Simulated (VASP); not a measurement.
Input of a VASP 6.6.1 run:

Contents of INCAR:

```
PREC = Accurate
ENCUT = 600
EDIFF = 1E-6
ISMEAR = 0
SIGMA = 0.1
LREAL = False
LASPH = True
NELM = 80
ALGO = Normal
ISIF = 3
LWAVE = False
LCHARG = False
GGA = PE
IBRION = 2
NSW = 90
EDIFFG = -0.04
```

KPOINTS

```
regular mesh
0
Gamma
  4 4 4
```

POSCAR

```
GeB4P
1.0
    0.0000000000      3.3556299400      3.3556299400
    3.3556299400      0.0000000000      3.3556299400
    3.3556299400      3.3556299400      0.0000000000
Ge B P
1 4 1
Direct
    0.0000000000      0.0000000000      0.0000000000
    0.8746958400      0.3751013900      0.3751013900
    0.3751013900      0.3751013900      0.3751013900
    0.3751013900      0.8746958400      0.3751013900
    0.3751013900      0.3751013900      0.8746958400
    0.7500000000      0.7500000000      0.7500000000
```

Potentials or basis: VASP PAW PBE potentials, release 64 (Ge_d, B, P).

The run is started by

```bash
$ cat potpaw_PBE.64/Ge_d/POTCAR potpaw_PBE.64/B/POTCAR potpaw_PBE.64/P/POTCAR > POTCAR
$ mpirun -np 1 vasp_std > vasp.out
```

Question: Predict the relaxed volume.

Answer: 10.49 Å³/atom.

Question: What does it give for the relaxed cell?

Answer: a = 4.464 Å, b = 4.464 Å, c = 4.464 Å, α = 60.00°, β = 60.00°, γ = 60.00°.

Question: Estimate the space group after relaxing (to 0.05 Å).

Answer: F-43m (No. 216).

The path:
| step | energy change (eV) | largest force (eV/Å) | pressure (GPa) | volume (Å³) |
| --- | --- | --- | --- | --- |
| 1 | 0.0000 | 0.0403 | -21.40 | 75.57 |
| 2 | -1.5360 | 0.0587 | -2.90 | 58.62 |
| 3 | -1.5472 | 0.0821 | -0.14 | 57.43 |
| 4 | -1.5466 | 0.0878 | 0.73 | 57.10 |
| 5 | -1.5487 | 0.0930 | -0.33 | 57.46 |
| 6 | -1.5489 | 0.0949 | -0.52 | 57.57 |
| 7 | -1.5511 | 0.1080 | -0.51 | 57.56 |
| 8 | -1.5592 | 0.1379 | -0.41 | 57.54 |
| 9 | -1.5790 | 0.1570 | 0.18 | 57.48 |
| 10 | -1.6103 | 0.0863 | 2.52 | 57.38 |
| 11 | -1.5736 | 0.6820 | 12.00 | 57.18 |
| 12 | -1.6137 | 0.0547 | 3.08 | 57.36 |
| 13 | -1.6167 | 0.0834 | 3.83 | 57.34 |
| 14 | -1.6414 | 0.0656 | 6.49 | 57.26 |
| 15 | -1.6320 | 0.2143 | 4.54 | 57.30 |
| 16 | -1.6421 | 0.0483 | 5.87 | 57.27 |
| 17 | -1.6645 | 0.1254 | 4.10 | 57.99 |
| 18 | -1.6874 | 0.2987 | -0.05 | 59.83 |
| 19 | -1.6935 | 0.2630 | -0.06 | 59.98 |
| 20 | -1.7092 | 0.2224 | 0.28 | 60.44 |
| 21 | -1.7399 | 0.1133 | 1.26 | 61.37 |
| 22 | -1.6275 | 1.4544 | 4.98 | 63.25 |
| 23 | -1.7439 | 0.0035 | 1.62 | 61.59 |
| 24 | -1.7446 | 0.0869 | 1.87 | 61.74 |
| 25 | -1.7495 | 0.1044 | 0.71 | 62.72 |
| 26 | -1.7496 | 0.1094 | 0.50 | 62.87 |
| 27 | -1.7506 | 0.0086 | -0.07 | 62.91 |

Caveat: the k points lie up to 0.43 Å⁻¹ apart in the final cell; the volume moved by over 15 % at a fixed basis, so the end points are rough.

Time and hardware: the PBE cell relaxation behind this (6 atoms in its input) took 7.6 min on one MPI rank of AMD EPYC 7R43 (Zen 3). The host was shared, so the time is rough.

Checking the settings:

The output of the VASP run above holds a warning:

```
Your highest band is occupied at some k-points! Unless you are
performing a calculation for an insulator or semiconductor, without
unoccupied bands, you have included TOO FEW BANDS!! Please increase
the parameter NBANDS in file INCAR to ensure that the highest band
is unoccupied at all k-points. It is always recommended to include
a few unoccupied bands to accelerate the convergence of
molecular-dynamics runs (even for insulators or semiconductors),
since the presence of unoccupied bands improves wavefunction
prediction and helps to suppress 'band-crossings'.
```

With 19 bands the highest one wasn't always empty. A run without an empty band can't tell whether further states should be occupied, and if they should, its results are off.

So the calculation was run again with this line in the INCAR, and nothing else changed:

```
NBANDS = 27
```

The warning no longer appears.

|  | first run | second run |
| --- | --- | --- |
| energy per atom, σ → 0 (eV) | -4.5275 | -4.5337 |
| relaxed volume per atom (Å³) | 10.49 | 10.44 |
| relaxed length of the first cell vector (Å) | 4.464 | 4.458 |

With the change the energy per atom falls by 0.0062 eV. As far as this setting goes, the second run's values are the better ones. But the second run ends far from its input cell, whose plane waves it kept, so it should be relaxed again from there. The other settings and the input cell are as before, and weren't tested.

Both runs used VASP 6.6.1, the later one in a build with local bug fixes that don't change this comparison. The second took 239 s on one core of an Intel Xeon 6975P-C, on a shared host.
